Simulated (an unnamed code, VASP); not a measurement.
# SnTeS: VASP beside the unnamed code, part 2 of 2

Aim: how closely do two programs agree when they are given the same cell, functional and k mesh? The structure shown is the start of the unnamed-code relaxation below; VASP solves that cell, so the two are compared at the walk's first step.

VASP 6.6.1 and the unnamed code.

So far. Step 3 (VASP: single point, LDA, start cell, pair 1): The run ends at a pressure of 0.02 GPa, with forces up to 0.053 eV/Å.

## Step 4: Side by side

Known differences besides the potentials themselves: the two LDA forms differ slightly; the unnamed code cuts the interaction across the vacuum, VASP repeats the sheet with a dipole correction; the data sets hold 36 valence electrons in the unnamed code (on its PAW soft_1 files) and 26 in VASP; the cutoff is 420 eV in the unnamed code and 400 eV in VASP; VASP's log shows a relativistic correction to its local exchange, the unnamed code's none. Total energies have different zeros and are not compared.

Forces (eV/Å; atoms numbered as in POSCAR):

```tsv
atom	unnamed code x, y, z	VASP x, y, z
Sn1	0.000, 0.000, 0.025	0.000, 0.000, 0.029
S2	0.000, 0.000, 0.010	0.000, 0.000, 0.024
Te3	0.000, 0.000, -0.035	0.000, 0.000, -0.053
```

The forces differ by 7.7 meV/Å r.m.s., which is 35.7 % of the r.m.s. force of 0.022 eV/Å (both taken over all components). With vacuum in the cell, a pressure given here is an average over mostly empty space and none of the material.

## Step 5: unnamed code: relaxation, LDA

The two programs are compared at the cell with which this relaxation starts, whose forces are those of its first step.

The structure compared here is the start of the unnamed-code relaxation; VASP solves that cell, so the two are compared at the walk's first step.

Input file input.yaml:

```yaml
crystal:
  lattice:
    - [3.7900711182, 0.0, 0.0]
    - [-1.8950355591, 3.2822978705, 0.0]
    - [0.0, 0.0, 30.0]
  atoms:
    - { symbol: Sn, position: [0.0, 0.0, 0.337554596] }
    - { symbol: S, position: [0.3333333333, 0.6666666667, 0.3844643376] }
    - { symbol: Te, position: [0.6666666667, 0.3333333333, 0.2746477331] }
  periodic: [true, true, false]
kpoints:
  mp_grid: { grid: [12, 12, 1] }
hamiltonian:
  xc: lda
  pseudopotentials: { kind: paw, paw: { folder: soft_1 }, xc_functional: pbe }
scf:
  occupations: { method: methfessel_paxton, width: 0.2 }
output:
  forces: true
  stress: true
  eigenvalues: true
  write_density: true
  write_potential: true
  elf: true
  volumetric_format: npy
relax:
  adjacent_minimum: "off"
  f_tol: 0.001
  max_steps: 60
  cell: { stress_2d_tol: 0.002 }
```

Started as:

```bash
> dft run input.yaml --threads 8 --pin off --max-ram 16384MiB --backend cpu --events-out ev --progress --plain --runs-dir out
```

Numbers of over 12 decimals in the logs are rounded to 6 here.

What it wrote:

```text
[...]
Crystal: 3 atoms, lattice volume = 373.204 Å³
Basis set: ecut = 420 eV, 7301 PW (Γ)
Bands: 22, of which v1, the nominal top of the filled ones, is band 18 counted from 1 (17 counted from 0)
Symmetry: 6 space group operations
[...]
k-points: 19 of 144 (time reversal used)
[...]
° read free of the cell's end (the report's vacuum.weakly_bound_levels)
--- Relaxed structure (4 steps of the walk, 3 accepted, 1 SCFs on fresh bases) ---
[...]
cell:  # Å, volume = 372.7272 Å³
    - [3.787648, 0.0, 0]
    - [-1.893824, 3.280199, 0]
    - [0, 0, 30.0]
  atoms:
    - { symbol: Sn, position: [0, 0, 0.337600] }
    - { symbol: S, position: [0.333333, 0.666667, 0.384515] }
    - { symbol: Te, position: [0.666667, 0.333333, 0.274552] }
[key lines of the parts left out:]
SCF converged after 8 iterations
Free energy (F): -13576.695615 eV
Fermi energy:    -5.276968 eV
P = ½ c Tr σ = -0.0019 N/m
```

The job ended after 13 s (8 threads of Arm Neoverse V2, shared host; peak memory 0.86 GiB).

## Step 6: VASP: single point, LDA, start cell, pair 2

The same cell, functional (in two slightly different forms), mesh and smearing now go to VASP, with its own data sets.

Input file INCAR:

```
SYSTEM = SnTeS
PREC = Accurate
ENCUT = 400
EDIFF = 1E-06
NELM = 120
ISMEAR = 1
SIGMA = 0.2
LREAL = .FALSE.
ALGO = Normal
GGA = CA
NBANDS = 19
LORBIT = 11
LWAVE = .FALSE.
LCHARG = .FALSE.
ISIF = 2
LDIPOL = .TRUE.
IDIPOL = 3
DIPOL = 0.5 0.5 0.332
LVHAR = .TRUE.
LASPH = .TRUE.
GGA_COMPAT = .FALSE.
NELMDL = -8
KPAR = 2
```

Input file POSCAR:

```
SnTeS
1.0
    3.7900710000      0.0000000000      0.0000000000
   -1.8950360000      3.2822980000      0.0000000000
    0.0000000000      0.0000000000     30.0000000000
Sn S Te
1 1 1
Direct
    0.0000000000      0.0000000000      0.3375546000
    0.3333334721      0.6666667682      0.3844643333
    0.6666667918      0.3333332318      0.2746477333
```

Input file KPOINTS:

```
Automatic mesh
0
Gamma
12 12 1
0 0 0
```

Potentials, in the order of the species: Sn_d, S and Te (LDA family, release 64).

Started as:

```bash
> mpirun -np 2 vasp_std
```

What it wrote:

```text
[... set-up lines as in an earlier step ...]
 entering main loop
       N       E                     dE             d eps       ncg     rms          rms(c)
DAV:   1     0.164222442682E+03    0.16422E+03   -0.93931E+03   874   0.841E+02
DAV:   2     0.518738661090E+01   -0.15904E+03   -0.15542E+03   934   0.209E+02
DAV:   3    -0.130376181211E+02   -0.18225E+02   -0.18118E+02   965   0.837E+01
DAV:   4    -0.135996580068E+02   -0.56204E+00   -0.55981E+00  1053   0.174E+01
[...]
DAV:  26    -0.132744220140E+02   -0.21538E-05   -0.53757E-08   718   0.939E-04    0.222E-03
DAV:  27    -0.132744233492E+02   -0.13352E-05   -0.61934E-08   723   0.941E-04    0.175E-03
DAV:  28    -0.132744237622E+02   -0.41303E-06   -0.88441E-09   674   0.680E-04
   1 F= -.13274424E+02 E0= -.13273966E+02  d E =-.137335E-02
```

From OUTCAR (step 6):

```text
  Total        0.0169918      0.0169918      0.0545602     -0.0000000      0.0000000      0.0000000
  in kB        0.0729461      0.0729461      0.2342287     -0.0000000      0.0000000      0.0000000
  external PRESSURE =       0.1267070 kB  Pullay stress =       0.0000000 kB

 POSITION                                       TOTAL-FORCE (eV/Angst)
 -----------------------------------------------------------------------------------
      0.00000      0.00000     10.12664        -0.000000     -0.000000      0.018709
      0.00000      2.18820     11.53393         0.000000     -0.000000      0.012702
      1.89504      1.09410      8.23943         0.000000      0.000000     -0.031411
 -----------------------------------------------------------------------------------
    total drift:                               -0.000372     -0.000073     -0.002230

  FREE ENERGIE OF THE ION-ELECTRON SYSTEM (eV)
  ---------------------------------------------------
  free  energy   TOTEN  =       -13.2744237622 eV

  energy  without entropy=      -13.2730504143  energy(sigma->0) =      -13.27396598

[... 1 part as in an earlier step ...]

[... 2 further parts left out ...]
[key lines of the parts left out:]
E-fermi :  -2.8382
```

The run ends at a pressure of 0.01 GPa, with forces up to 0.031 eV/Å.

## Step 7: Comparison

What differs besides the data sets and the points named for the pairs above, as far as they apply: the data sets hold 36 valence electrons in the unnamed code (on its PAW soft_1 files) and 26 in VASP. Total energies have different zeros and are not compared.

At this near-relaxed geometry the largest component of a force difference is 18 meV/Å. With vacuum in the cell, a pressure given here is an average over mostly empty space and none of the material.

## Step 8: Outcome

```
r.m.s. force difference (single point, LDA, start cell, pair 1) : 7.7 meV/Å
r.m.s. force difference (single point, LDA, start cell, pair 2) : 7.7 meV/Å
```

**Reading.** The r.m.s. force difference is 7.7 meV/Å (single point, LDA, start cell, pair 2), within the 12 meV/Å picked in this series as the mark of a large difference. The data sets hold unlike numbers of valence electrons (36 in the unnamed code and 26 in VASP), so part of the differences comes from the potentials. 3 further runs of this series are not shown here. How closely two codes agree says nothing of how well the functional describes the real material.

[Lines on the potential files, build, host, timing and source positions are cut from VASP's logs without a mark.]

[Logs are printed without paths, hosts, clocks, repeated set-up lines and the standing remarks that a program may print on its own settings, such as how far it seeks lower states.]

[Hosts, paths, dates, database ids (printed as entryN), source tags and the programs' standing remarks are cut or masked in the printed files.]
